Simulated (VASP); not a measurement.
# GW on CuI (Marshite), part 3 of 3

Aim: the quasiparticle gap of CuI (Marshite), and what it costs to get it. The cell is of the zinc-blende type, one of the forms listed for this formula. The start is a cell from a database of measured crystal structures.

VASP 6.6.1, plane waves and PAW; the level of theory is named at each step.

So far, quasiparticle gap on the mesh (eV): step 4 (G0W0, k-mesh 4×4×4) 2.23; step 7 (k-mesh 6×6×6) 2.27. Also gap on the k-mesh (eV): 1.11 in steps 3, 5 and 8.

The database entry behind the starting cell differs from later determinations by our own check (about 0.15 % long (mineral sample)), so it need not match the best structure at ambient conditions.

### Step 9. Empty bands, k-mesh 8×8×8

Level of this step: PBE; plane waves and PAW (Cu_GW, I_GW) (VASP).

The empty bands are made again, for the run that follows.

INCAR reads:

```
SYSTEM = CuI
PREC = Accurate
ENCUT = 440
ISMEAR = 0
SIGMA = 0.01
LREAL = .FALSE.
GGA = PE
NBANDS = 128
LASPH = .TRUE.
ALGO = Exact
NELM = 1
LWAVE = .TRUE.
LCHARG = .FALSE.
LOPTICS = .TRUE.
NEDOS = 1000
CSHIFT = 0.1
```

POSCAR reads:

```
CuI
1.0
    0.0000000000      3.0315000000      3.0315000000
    3.0315000000      0.0000000000      3.0315000000
    3.0315000000      3.0315000000      0.0000000000
Cu I
1 1
Direct
    0.2500000000      0.2500000000      0.2500000000
    0.0000000000      0.0000000000      0.0000000000
```

KPOINTS reads:

```
Automatic mesh
0
Gamma
8 8 8
0 0 0
```

Potentials, in the order of the species: Cu_GW and I_GW (PBE family, release 64).

Run with:

```
> mpirun -np 8 vasp_std
```

What it wrote:

```text
[... set-up lines as in an earlier step ...]
 entering main loop
       N       E                     dE             d eps       ncg     rms          rms(c)
DIA:   1    -0.557768666680E+01   -0.55777E+01    0.00000E+00     0   0.000E+00
   1 F= -.55776867E+01 E0= -.55776867E+01  d E =-.207407E-48
 writing wavefunctions
 optical routines
 imaginary and real dielectric function
 recalculating local potential from charge density
 direction            1
 direction            2
 direction            3
```

Wall time 19 s (8 MPI ranks of Intel Xeon Platinum 8488C (Sapphire Rapids), shared host); peak memory 2 GiB.

From OUTCAR (step 9):

```text
  Total        0.0035229      0.0035229      0.0035229      0.0000000     -0.0000000      0.0000000
  in kB        0.1013000      0.1013000      0.1013000      0.0000000     -0.0000000      0.0000000
  external PRESSURE =       0.1013000 kB  Pullay stress =       0.0000000 kB

  FREE ENERGIE OF THE ION-ELECTRON SYSTEM (eV)
  ---------------------------------------------------
  free  energy   TOTEN  =        -5.5776866668 eV

  energy  without entropy=       -5.5776866668  energy(sigma->0) =       -5.57768667

[... 2 parts as in an earlier step ...]

[... 2 further parts left out ...]
[key lines of the parts left out:]
E-fermi :   4.0641
```

### Step 10. G0W0, k-mesh 8×8×8

This step: G0W0 on PBE; plane waves and PAW (Cu_GW, I_GW) (VASP 6.6.1).

The mesh goes to 8×8×8.

INCAR reads:

```
SYSTEM = CuI
PREC = Accurate
ENCUT = 440
ISMEAR = 0
SIGMA = 0.01
LREAL = .FALSE.
GGA = PE
NBANDS = 128
LASPH = .TRUE.
ALGO = EVGW0
NELMGW = 1
ENCUTGW = 100
NOMEGA = 48
PRECFOCK = Fast
NBANDSGW = 24
LWAVE = .FALSE.
LCHARG = .FALSE.
```

POSCAR is that of step 9.

KPOINTS is that of step 9.

Run with:

```
> mpirun -np 8 vasp_std
```

What it wrote:

```text
[banner, memory and clock lines left out]
running    8 mpi-ranks, on    1 nodes
[...]
[... a notice as in an earlier step ...]

 [... a notice as in an earlier step ...]

 LDA part: xc-table for (Slater+PW92), standard interpolation
 found WAVECAR, reading the header
 POSCAR, INCAR and KPOINTS ok, starting setup
[...]
reading WAVECAR
 the WAVECAR file was read successfully
 initial charge from wavefunction
 available memory per node:     61.51 GB, setting MAXMEM to     62989

 The Fermi energy was updated, please check that it is located mid-gap
 values below the HOMO (VB) or above the LUMO (CB) will cause erroneous energies
 E-fermi :   4.5196

 calculate exact exchange contribution
 the WAVEDER file was read successfully
energies w=
    0.000    0.000    0.487    0.000    0.971    0.000    1.452    0.000
    1.927    0.000    2.395    0.000    2.855    0.000    3.308    0.000
    3.751    0.000    4.187    0.000    4.614    0.000    5.035    0.000
[...]
total number of BLAS operations       8823.11 Gflops
NQ=  25    0.5000    0.3750    0.1250,
|.........|.........|.........|.........|.........|.........|.........|.........
 performed      71310000 updates of chi_q(r,r)
 total number of BLAS operations       9281.48 Gflops
NQ=  26   -0.3750    0.3750    0.1250,
|.........|.........|.........|.........|.........|.........|.........|.........
 performed      75552000 updates of chi_q(r,r)
 total number of BLAS operations       9794.95 Gflops
NQ=  27   -0.2500    0.3750    0.1250,
|.........|.........|.........|.........|.........|.........|.........|.........
 performed      79057000 updates of chi_q(r,r)
 total number of BLAS operations      10233.09 Gflops
NQ=  28   -0.3750    0.5000    0.1250,
|.........|.........|.........|.........|.........|.........|.........|.........
 performed      81855000 updates of chi_q(r,r)
 total number of BLAS operations      10555.49 Gflops
NQ=  29   -0.2500    0.5000    0.2500,
|.........|.........|.........|.........|.........|.........|.........|.........
 performed      83910000 updates of chi_q(r,r)
 total number of BLAS operations      10776.73 Gflops
 resolving degeneracies of screened two electron integrals

 calculate QP shifts <psi_nk| G(iteration)W_0 |psi_nk>: iteration 1
 entering main loop
```

The job ended after 11 min (8 MPI ranks; peak memory 5.1 GiB).

OUTCAR, selected parts (step 10):

```text
 QP shifts <psi_nk| G(iteration)W_0 |psi_nk>: iteration 1
 for sc-GW calculations column KS-energies equals QP-energies in previous step
 and V_xc(KS)=  KS-energies - (<T + V_ion + V_H > + <T+V_H+V_ion>^1  + <V_x>^1)
 k-point   1 :       0.0000    0.0000    0.0000
  band No.  KS-energies  QP-energies   sigma(KS)   V_xc(KS)     V^pw_x(r,r')   Z            occupation Imag(sigma)
    ...
      6       2.1156       1.3096     -20.1414     -18.8738     -28.3568       0.6359       2.0000       0.2052
      7       3.9632       3.2368     -18.0203     -17.0007     -22.9454       0.7124       2.0000       0.1184
      8       3.9632       3.2368     -18.0203     -17.0007     -22.9454       0.7124       2.0000       0.1184
      9       3.9632       3.2368     -18.0203     -17.0007     -22.9454       0.7124       2.0000       0.1184
     10       5.0761       5.5084      -8.7743      -9.3209      -5.1967       0.7908       0.0000      -0.0561
     11       8.8502       9.1375      -8.9022      -9.2751      -4.8330       0.7705       0.0000      -0.0959
     12       8.8502       9.1375      -8.9022      -9.2751      -4.8330       0.7705       0.0000      -0.0959
     13       8.8502       9.1375      -8.9022      -9.2751      -4.8330       0.7705       0.0000      -0.0959
    ...

[... 1 part as in an earlier step ...]

[... 2 further parts left out ...]
[key lines of the parts left out:]
E-fermi :   4.5196
```

The gap is now 2.272 eV, -3 meV against the GW run before. Spin-orbit coupling is left out.

### Step 11. Summary

This step: GW series: G0W0 on PBE; plane waves and PAW (VASP 6.6.1).

No new run; the numbers come from the runs before.

Cost is wall time times ranks on a shared host, with the step that makes the empty bands. GW runs:

```csv
level,bands,ENCUTGW (eV),NOMEGA,k mesh,starting gap (eV),quasiparticle gap (eV),direct gap (eV),cost (core minutes)
G0W0,128,100,48,4x4x4,1.109,2.231,2.231,5.01
G0W0,128,100,48,6x6x6,1.112,2.275,2.275,24.83
G0W0,128,100,48,8x8x8,1.113,2.272,2.272,94.17
```

### Step 12. Results

```
G0W0 on PBE, 128 bands, ENCUTGW 100 eV, NOMEGA 48, mesh 8×8×8 : 1.113 → 2.272 eV
G0W0 on PBE, 128 bands, ENCUTGW 100 eV, NOMEGA 48, mesh 4×4×4 : 1.109 → 2.231 eV
```

G0W0 gives a quasiparticle gap of 2.272 eV on the mesh, 1.16 eV over the PBE gap on the same mesh. On mesh and path the starting valence top lies at Γ and the conduction bottom at Γ, so the starting gap is direct. Both points lie on the GW mesh. The steps of the series move the gap by +44, -3 meV; the last costs 3.8 times the one before. The last step lies within a tolerance of 30 meV, picked for this account, and the last two together move the gap by +41 meV. Every mesh holds the starting band edges. Bands and response cutoff weren't varied. In Cu_GW the d shell is in the valence without all the semicore s and p states of the same shell; those stay frozen in the core, and how far that moves the GW gap wasn't tested here. Spin-orbit coupling is left out; with Cu and I in the cell it can split or shift band edges, by an amount that depends on which atoms form them and isn't tested here. Not tabulated here, as repeats of values shown or as unfit to read for their mesh, reference level or band range: eps2 curves (empty bands); eps1 curves and static values (empty bands); gaps (empty bands).

### A fault in the set-up: too few frequencies

The main run discussed here is shown in an earlier part, not in this one.

One setting of the run of G0W0 on PBE for CuI with 128 bands and a gap of 2.231 eV needs a second look, although the log doesn't warn of it: the frequency grid. NOMEGA = 48 has to cover frequencies up to 187 eV, and near 10 eV its points are 0.47 eV apart. A coarse grid also brings a wide broadening, because the default CSHIFT goes as OMEGAMAX/NOMEGA, and that shifts the quasiparticle levels.

The cure is more frequencies, with the end of the grid's dense part (OMEGAMAX) set by hand. CSHIFT is fixed as well, or the broadening would change with every grid. After a fresh ground state and empty bands, the GW step runs with these changes:

```diff
-NOMEGA = 48
+NOMEGA = 384
+MAXMEM = 1400
+OMEGAMAX = 30
+CSHIFT = 0.2
```

MAXMEM only caps each rank's memory. Started by `mpirun -np 8 vasp_std`, it gives these band edges in OUTCAR:

```text
 k-point   1 :       0.0000    0.0000    0.0000
  band No.  KS-energies  QP-energies   sigma(KS)   V_xc(KS)     V^pw_x(r,r')   Z            occupation Imag(sigma)
    ...
      9       3.9764       3.3041     -17.9578     -16.9944     -23.0782       0.6979       2.0000       0.0667
     10       5.0859       5.4849      -8.7963      -9.3168      -4.9214       0.7666       0.0000      -0.0526
```

One finer run alone wouldn't show convergence, so it is part of a series:

| run | NOMEGA | OMEGAMAX (eV) | CSHIFT (eV) | spacing near 10 eV (eV) | gap (eV) | wall time |
| --- | --- | --- | --- | --- | --- | --- |
| first run | 48 | default | default | 0.47 | 2.231 | 30 s |
| the same again | 48 | default | default | 0.47 | 2.231 | 37 s |
| test | 192 | 30 | 0.4 | 0.29 | 2.231 | 46 s |
| test | 192 | 30 | 0.2 | 0.29 | 2.181 | 42 s |
| rerun | 384 | 30 | 0.2 | 0.15 | 2.181 | 57 s |
| test | 384 | 30 | 0.1 | 0.15 | 2.164 | 48 s |

Doubling the grid from 192 to 384 points moves the gap by under 1 meV. Halving the broadening from 0.4 to 0.2 eV moves it by 50 meV, and halving it again by 17 meV. The rerun is thus converged in the frequency integration to about 0.04 eV. The first run was on 8 MPI ranks of Intel Xeon Platinum 8488C (Sapphire Rapids), shared host. The new runs used another build of VASP 6.6.1, on 8 MPI ranks of AMD EPYC (Zen 3) in a virtual machine, shared host.

Each of these GW runs was repeated in this way:

| run | first gap (eV) | rerun (eV) | change (eV) | NOMEGA | last doubling (eV) | wall time, on various hosts |
| --- | --- | --- | --- | --- | --- | --- |
| G0W0 on PBE, 4×4×4 mesh | 2.231 | 2.181 | -0.050 | 48 → 384 | 0.000 | 30 s (8 ranks) → 57 s (8 ranks) |
| G0W0 on PBE, 6×6×6 mesh | 2.275 | 2.245 | -0.030 | 48 → 384 | +0.001 | 2.9 min (8 ranks) → 3.7 min (8 ranks) |
| G0W0 on PBE, 8×8×8 mesh (step 10) | 2.272 | 2.254 | -0.017 | 48 → 384 | 0.000 | 11 min (8 ranks) → 14 min (16 ranks) |

The coarse grids put every gap too high, by 0.02 to 0.05 eV. The reruns' values replace them. The error isn't the same in every run: differences between these gaps change by up to 0.03 eV, so comparisons between the runs should be read from the reruns too. Any other number above that rests on the quasiparticle levels is still that of the coarse grid. The reruns keep the bands, response cutoff and k mesh of the first, so they say nothing about convergence in those.

[Lines on the potential files, build, host, timing and source positions are cut from VASP's logs without a mark.]

[Logs are printed without paths, hosts, clocks, repeated set-up lines and the standing remarks that a program may print on its own settings, such as how far it seeks lower states.]

[Hosts, paths, dates, database ids (printed as entryN), source tags and the programs' standing remarks are cut or masked in the printed files.]

[Pressures printed for these runs are not shown converged in the cutoff: they can be off by several GPa and have the wrong sign.]
